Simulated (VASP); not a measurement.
# MgSc2C2 (P6/mmm) in VASP: single point with PBE

Aim: the single point of MgSc2C2 with PBE.

All numbers are computed with VASP 6.6.1; they aren't measurements. Logs are shortened: lines on timing, memory, paths and dates and some standing lists are left out, and cuts for length are marked.

### 1 The cell of the first run

It takes space group P6/mmm (No. 191, hexagonal). The conventional cell has a = 4.214 Å, b = 4.214 Å, c = 5.491 Å, α = 90.00°, β = 90.00°, γ = 120.00°. Within 2.7 Å of Mg (site symmetry 6/mmm) lie 2 C at 2.05 Å. Within 3.2 Å of Sc (site symmetry -6m2) lie 3 Sc at 2.43 Å and 6 C at 2.53 Å. Within 1.9 Å of C (site symmetry 6mm) lie 1 C at 1.40 Å.

The cell was generated, and may not be a known phase.

### 2 Single point, PBE

INCAR

```
SYSTEM = MgSc2C2
PREC = Accurate
ENCUT = 600
EDIFF = 1E-6
ISMEAR = 0
SIGMA = 0.1
LREAL = .FALSE.
LASPH = .TRUE.
NELM = 120
ALGO = Normal
ISIF = 2
LWAVE = .FALSE.
LCHARG = .FALSE.
GGA = PE
NBANDS = 28
GGA_COMPAT = .FALSE.
```

KPOINTS

```
regular mesh
0
G
  12 12 8
  0 0 0
```

POSCAR

```
MgSc2C2
1.0
    4.2139545469      0.0000000000      0.0000000000
   -2.1069772735      3.6493916880      0.0000000000
    0.0000000000      0.0000000000      5.4907989926
Mg Sc C
1 2 2
Direct
    0.0000000000      0.0000000000      0.0000000000
    0.3333333333      0.6666666667      0.5000000000
    0.6666666667      0.3333333333      0.5000000000
    0.0000000000      0.0000000000      0.3727748942
    0.0000000000      0.0000000000      0.6272251058
```

Potentials or basis: VASP PAW PBE potentials, release 64 (Mg_sv, Sc_sv, C).

Launch:

```console
> cat potpaw_PBE.64/Mg_sv/POTCAR potpaw_PBE.64/Sc_sv/POTCAR potpaw_PBE.64/C/POTCAR > POTCAR
> mpirun -np 1 vasp_std > vasp.out
```

OUTCAR:

```text
SYSTEM = MgSc2C2
   PREC = Accurate
   ENCUT = 600
   EDIFF = 1E-6
   ISMEAR = 0
   LREAL = .FALSE.
   LASPH = .TRUE.
   NELM = 120
   ISIF = 2
   GGA = PE

 ion  position               nearest neighbor table
   1  0.000  0.000  0.000-   4 2.05   5 2.05
   2  0.333  0.667  0.500-   3 2.43   3 2.43   3 2.43   5 2.53   4 2.53   5 2.53   4 2.53   5 2.53
                             4 2.53
   3  0.667  0.333  0.500-   2 2.43   2 2.43   2 2.43   5 2.53   4 2.53   4 2.53   5 2.53   4 2.53
                             5 2.53
   4  0.000  0.000  0.373-   5 1.40   1 2.05   3 2.53   2 2.53   3 2.53   2 2.53   3 2.53   2 2.53

   5  0.000  0.000  0.627-   4 1.40   1 2.05   3 2.53   2 2.53   3 2.53   2 2.53   3 2.53   2 2.53

  LATTYP: Found a hexagonal cell.
 ALAT       =     4.2139545469
 C/A-ratio  =     1.3030038486

  Lattice vectors:

 A1 = (   4.2139545469,   0.0000000000,   0.0000000000)
 A2 = (  -2.1069772735,   3.6493916880,   0.0000000000)
 A3 = (   0.0000000000,   0.0000000000,   5.4907989926)

Analysis of symmetry for initial positions (statically):
=====================================================================
 Subroutine PRICEL returns:
 Original cell was already a primitive cell.

 Routine SETGRP: Setting up the symmetry group for a
 hexagonal supercell.

 Subroutine GETGRP returns: Found 24 space group operations
 (whereof 24 operations were pure point group operations)
 out of a pool of 24 trial point group operations.

The static configuration has the point symmetry D_6h.

Analysis of symmetry for dynamics (positions and initial velocities):
=====================================================================
 Subroutine PRICEL returns:
 Original cell was already a primitive cell.

 Routine SETGRP: Setting up the symmetry group for a
 hexagonal supercell.

 Subroutine GETGRP returns: Found 24 space group operations
 (whereof 24 operations were pure point group operations)
 out of a pool of 24 trial point group operations.

The dynamic configuration has the point symmetry D_6h.

 Subroutine INISYM returns: Found 24 space group operations
 (whereof 24 operations are pure point group operations),
 and found     1 'primitive' translations

----------------------------------------------------------------------------------------

                                     Primitive cell

  volume of cell :      84.4395

  direct lattice vectors                    reciprocal lattice vectors
     4.213954547  0.000000000  0.000000000     0.237306784  0.137009135  0.000000000
    -2.106977274  3.649391688  0.000000000     0.000000000  0.274018271  0.000000000
     0.000000000  0.000000000  5.490798993     0.000000000  0.000000000  0.182122857

  length of vectors
     4.213954547  4.213954547  5.490798993     0.274018271  0.274018271  0.182122857

  position of ions in fractional coordinates (direct lattice)
     0.000000000  0.000000000  0.000000000
     0.333333333  0.666666667  0.500000000
     0.666666667  0.333333333  0.500000000
     0.000000000  0.000000000  0.372774894
     0.000000000  0.000000000  0.627225106

  ion indices of the primitive-cell ions
   primitive index   ion index
                 1           1
                 2           2
                 3           3
                 4           4
                 5           5

----------------------------------------------------------------------------------------

 KPOINTS: regular mesh

Automatic generation of k-mesh.
 Grid dimensions read from file:
 generate k-points for:   12   12    8

 Generating k-lattice:

  Cartesian coordinates                     Fractional coordinates (reciprocal lattice)
     0.019775565  0.011417428  0.000000000     0.083333333  0.000000000  0.000000000
     0.000000000  0.022834856  0.000000000     0.000000000  0.083333333  0.000000000
     0.000000000  0.000000000  0.022765357     0.000000000  0.000000000  0.125000000

  Length of vectors
     0.022834856  0.022834856  0.022765357

  Shift w.r.t. Gamma in fractional coordinates (k-lattice)
     0.000000000  0.000000000  0.000000000

 Subroutine IBZKPT returns following result:
 ===========================================

 Found     95 irreducible k-points:

 Following reciprocal coordinates:
            Coordinates               Weight
  0.000000  0.000000  0.000000      1.000000
  0.083333 -0.000000  0.000000      6.000000
  0.166667  0.000000  0.000000      6.000000
  0.250000  0.000000  0.000000      6.000000
  0.333333 -0.000000  0.000000      6.000000
  0.416667 -0.000000  0.000000      6.000000
[... 16 lines left out ...]
  0.250000  0.000000  0.125000     12.000000
  0.333333 -0.000000  0.125000     12.000000
 [... further k-points ...]
   k-points           NKPTS =     95   k-points in BZ     NKDIM =     95   number of bands    NBANDS=     28
   number of dos      NEDOS =    301   number of ions     NIONS =      5
   total plane-waves  NPLWV =  62208
   dimension x,y,z NGX =    36 NGY =   36 NGZ =   48
   dimension x,y,z NGXF=    72 NGYF=   72 NGZF=   96
   ions per type =               1   2   2
   NGX,Y,Z   is equivalent  to a cutoff of  14.20, 14.20, 14.53 a.u.
   NGXF,Y,Z  is equivalent  to a cutoff of  28.40, 28.40, 29.07 a.u.
 SYSTEM =  MgSc2C2
   PREC   = accura    normal or accurate (medium, high low for compatibility)
   ISTART =      0    job   : 0-new  1-cont  2-samecut
   ICHARG =      2    charge: 1-file 2-atom 10-const
   ISPIN  =      1    spin polarized calculation?
   LNONCOLLINEAR =      F non collinear calculations
   LSORBIT =      F    spin-orbit coupling
   LASPH  =      T    aspherical Exc in radial PAW
   ENCUT  =  600.0 eV  44.10 Ry    6.64 a.u.   8.42  8.42 10.97*2*pi/ulx,y,z
   NELM   =    120;   NELMIN=  2; NELMDL= -5     # of ELM steps
   EDIFF  = 0.1E-05   stopping-criterion for ELM
   LREAL  =      F    real-space projection
   EDIFFG = 0.1E-04   stopping-criterion for IOM
   NSW    =      0    number of steps for IOM
   IBRION =     -1    ionic relax: 0-MD 1-quasi-New 2-CG
   NFREE  =      0    steps in history (QN), initial steepest desc. (CG)
   ISIF   =      2    stress and relaxation
   ISYM   =      2    0-nonsym 1-usesym 2-fastsym
   POTIM  = 0.5000    time-step for ionic-motion
   TEBEG  =    0.0;   TEEND  =   0.0 temperature during run
   PSTRESS=    0.0 pullay stress
   NELECT =      40.0000    total number of electrons
   NUPDOWN=      -1.0000    fix difference up-down
   EMIN   =  10.00;   EMAX   =-10.00  energy-range for DOS
   EFERMI =   0.00;   METHOD = LEGACY
   ISMEAR =     0;   SIGMA  =   0.10  broadening in eV -4-tet -1-fermi 0-gaus
   EFERMI_NEDOS =   21; number of points for ismear=-14 and -15
   IALGO  =     38    algorithm
   IMIX   =      4    mixing-type and parameters
     AMIX     =   0.40;   BMIX     =  1.00
     AMIX_MAG =   1.60;   BMIX_MAG =  1.00
  volume/ion in A,a.u.               =      16.89       113.97
  Fermi-wavevector in a.u.,A,eV,Ry     =   1.276183  2.411636 22.159025  1.628642
  Thomas-Fermi vector in A             =   2.408853
   LORBIT       =      0    0 simple, 1 ext, 2 COOP (PROOUT), +10 PAW based schemes
   GGA     = PE    functional components
   LHFCALC =     F    Hartree Fock is set to
   AEXX    =    0.0000 exact exchange contribution
   IVDW    =     0    specifies the selected vdW correction
   LEPSILON=     F    determine dielectric tensor
   LRPA    =     F    only Hartree local field effects (RPA)
 non-spin polarized calculation
 Gauss-broadening in eV      SIGMA  =   0.10
  energy-cutoff  :      600.00
  volume of cell :       84.44
 maximum number of plane-waves:      2902
 NGX is ok and might be reduce to    36
   NGX = 17   NGY = 17   NGZ = 21

 number of electron      40.0000006 magnetization

 Free energy of the ion-electron system (eV)
  ---------------------------------------------------
  ext. energy  EPLUGINS =         0.00000000
  ---------------------------------------------------
  free energy    TOTEN  =       -29.43952325 eV

  energy without entropy =      -29.42138967  energy(sigma->0) =      -29.43045646

 E-fermi :   3.9746     XC(G=0):  -9.6988

 val. band max:        3.9714768365   @ k =   0.2500   0.0833   0.2500
 cond. band min:       3.9802605956   @ k =   0.0000   0.0000   0.5000
 fundamental gap:      0.0087837590
 Fermi energy:         3.9745771050

 k-point     1 :       0.0000    0.0000    0.0000
  band No.  band energies     occupation
      1     -71.8594      2.00000
      2     -45.7652      2.00000
      3     -45.0620      2.00000
      4     -38.6643      2.00000
      5     -38.6643      2.00000
      6     -38.5437      2.00000
[... 20 lines left out ...]
     27       7.9827      0.00000
     28       8.5021      0.00000

 k-point     2 :       0.0833   -0.0000    0.0000
  band No.  band energies     occupation
      1     -71.8594      2.00000
      2     -45.7550      2.00000
      3     -45.0731      2.00000
      4     -38.6642      2.00000
      5     -38.6642      2.00000
      6     -38.5437      2.00000
[... 20 lines left out ...]
     27       8.0245      0.00000
     28       8.2533      0.00000

 k-point     3 :       0.1667    0.0000    0.0000
  band No.  band energies     occupation
      1     -71.8594      2.00000
      2     -45.7253      2.00000
      3     -45.1054      2.00000
      4     -38.6643      2.00000
      5     -38.6642      2.00000
      6     -38.5437      2.00000
[... 20 lines left out ...]
     27       7.7328      0.00000
     28       8.2327      0.00000

 k-point     4 :       0.2500    0.0000    0.0000
  band No.  band energies     occupation
      1     -71.8594      2.00000
      2     -45.6790      2.00000
      3     -45.1552      2.00000
      4     -38.6645      2.00000
      5     -38.6643      2.00000
      6     -38.5437      2.00000
[... 20 lines left out ...]
     27       7.2711      0.00000
     28       8.2414      0.00000

 k-point     5 :       0.3333   -0.0000    0.0000
  band No.  band energies     occupation
      1     -71.8594      2.00000
      2     -45.6216      2.00000
      3     -45.2161      2.00000
      4     -38.6646      2.00000
      5     -38.6643      2.00000
      6     -38.5437      2.00000
[... 20 lines left out ...]
     27       7.5171      0.00000
     28       7.9631      0.00000

 k-point     6 :       0.4167   -0.0000    0.0000
  band No.  band energies     occupation
      1     -71.8594      2.00000
      2     -45.5651      2.00000
      3     -45.2751      2.00000
      4     -38.6647      2.00000
      5     -38.6643      2.00000
      6     -38.5436      2.00000
[... 463 lines left out ...]
      5     -38.6642      2.00000
      6     -38.5437      2.00000
[... 20 lines left out ...]
     27       7.2547      0.00000
     28       8.7080      0.00000

 k-point    22 :       0.1667    0.0000    0.1250
  band No.  band energies     occupation
      1     -71.8594      2.00000
      2     -45.7253      2.00000
      3     -45.1054      2.00000
      4     -38.6643      2.00000
      5     -38.6642      2.00000
      6     -38.5437      2.00000
[... 20 lines left out ...]
     27       7.4212      0.00000
     28       8.2545      0.00000

 k-point    23 :       0.2500    0.0000    0.1250
  band No.  band energies     occupation
      1     -71.8594      2.00000
      2     -45.6790      2.00000
      3     -45.1552      2.00000
      4     -38.6645      2.00000
      5     -38.6643      2.00000
      6     -38.5437      2.00000
[... 20 lines left out ...]
     27       7.2895      0.00000
     28       8.2331      0.00000

 k-point    24 :       0.3333   -0.0000    0.1250
  band No.  band energies     occupation
      1     -71.8594      2.00000
      2     -45.6216      2.00000
      3     -45.2161      2.00000
      4     -38.6646      2.00000
      5     -38.6643      2.00000
      6     -38.5437      2.00000
[... 20 lines left out ...]
     27       7.5041      0.00000
     28       7.9810      0.00000

 [... further k-points ...]

------------------------ aborting loop because EDIFF is reached ----------------------------------------

  FORCE on cell =-STRESS in cart. coord.  units (eV):
  Direction    XX          YY          ZZ          XY          YZ          ZX
  --------------------------------------------------------------------------------------
  -------------------------------------------------------------------------------------
  Total        0.1929608      0.1929608      0.0949698     -0.0000000     -0.0000000      0.0000000
  in kB        3.6612875      3.6612875      1.8019819     -0.0000000     -0.0000000      0.0000000
  external PRESSURE =       3.0415190 kB  Pullay stress =       0.0000000 kB

 VOLUME and BASIS-vectors are now :
 -----------------------------------------------------------------------------
  energy-cutoff  :      600.00
  volume of cell :       84.44
      direct lattice vectors                 reciprocal lattice vectors
     4.213954547  0.000000000  0.000000000     0.237306784  0.137009135  0.000000000
    -2.106977274  3.649391688  0.000000000     0.000000000  0.274018271  0.000000000
     0.000000000  0.000000000  5.490798993     0.000000000  0.000000000  0.182122857

 POSITION                                       TOTAL-FORCE (eV/Angst)
 -----------------------------------------------------------------------------------
      0.00000      0.00000      0.00000        -0.000000      0.000000     -0.000000
     -0.00000      2.43293      2.74540         0.000000      0.000000     -0.000000
      2.10698      1.21646      2.74540        -0.000000     -0.000000     -0.000000
      0.00000      0.00000      2.04683         0.000000      0.000000     -0.058242
      0.00000      0.00000      3.44397         0.000000     -0.000000      0.058242
 -----------------------------------------------------------------------------------
    total drift:                                0.000000     -0.000000     -0.000000

  FREE ENERGIE OF THE ION-ELECTRON SYSTEM (eV)
  ---------------------------------------------------
  free  energy   TOTEN  =       -29.4395232538 eV

  energy  without entropy=      -29.4213896703  energy(sigma->0) =      -29.43045646
```

Wall time 4.6 min (1 thread of Intel Xeon Platinum 8259CL at 2.50GHz (Skylake/Cascade Lake), shared host); peak memory 0.42 GiB.

What came out:

| Quantity | Value |
| --- | --- |
| Free energy | -29.4395 eV |
| Pressure | 0.3 GPa |
| Largest force | 0.058 eV/Å |
| Band gap on the k mesh | zero (bands 20 and 21 overlap by 1.10 eV) |

Forces on the atoms (eV/Å):
```
Mg   0.000  0.000  0.000
Sc   0.000  0.000  0.000
Sc   0.000  0.000  0.000
C    0.000  0.000 -0.058
C    0.000  0.000  0.058
```

Stress tensor (GPa, compression positive):
```
0.37 0.00 0.00
0.00 0.37 0.00
0.00 0.00 0.18
```

Levels at points of the mesh, in eV from the Fermi level:
```csv
k point,band 17,band 18,band 19,band 20,band 21,band 22,band 23,band 24
"(0.00, 0.00, 0.00)",-5.28,-0.09,0.20,0.20,0.31,0.31,1.58,1.59
"(0.50, 0.00, 0.00)",-4.83,-1.74,-0.88,-0.72,-0.64,0.68,1.34,1.65
"(0.00, 0.00, 0.50)",-4.56,-0.58,0.01,0.01,0.20,0.20,1.02,1.62
"(0.50, 0.00, 0.50)",-3.96,-2.11,-1.94,-0.56,0.77,0.96,1.33,2.13
```

Caveat: the cutoff is under 1.25 times the usual one of these potentials, so pressure, stress and relaxed cells hold a basis-set (Pulay) error.

The «fundamental gap» in VASP's log is the distance between the sampled levels on either side of the Fermi energy, which even a metal has on a finite mesh.

A second look at the settings:

A setting needs another look in the VASP run above. ENCUT = 600 eV leaves little margin over the default cutoff (ENMAX) of the Mg_sv potential. An incomplete basis shows most in the stress, where it acts as a false pressure (Pulay stress), and so also in a relaxed cell. The usual choice for stresses is about 1.3 times the largest ENMAX.

The run was repeated with this line in the INCAR, all else as before:

```
ENCUT = 650
```

|  | first run | second run |
| --- | --- | --- |
| pressure (GPa) | 0.30 | 0.21 |
| largest force on an atom (eV/Å) | 0.058 | 0.056 |

Here the changes are small in absolute terms, which could only be known by checking.

Both runs used VASP 6.6.1, the later one in a build with local bug fixes that don't change this comparison. The second took 225 s on one core of an Intel Xeon 6975P-C, on a shared host.
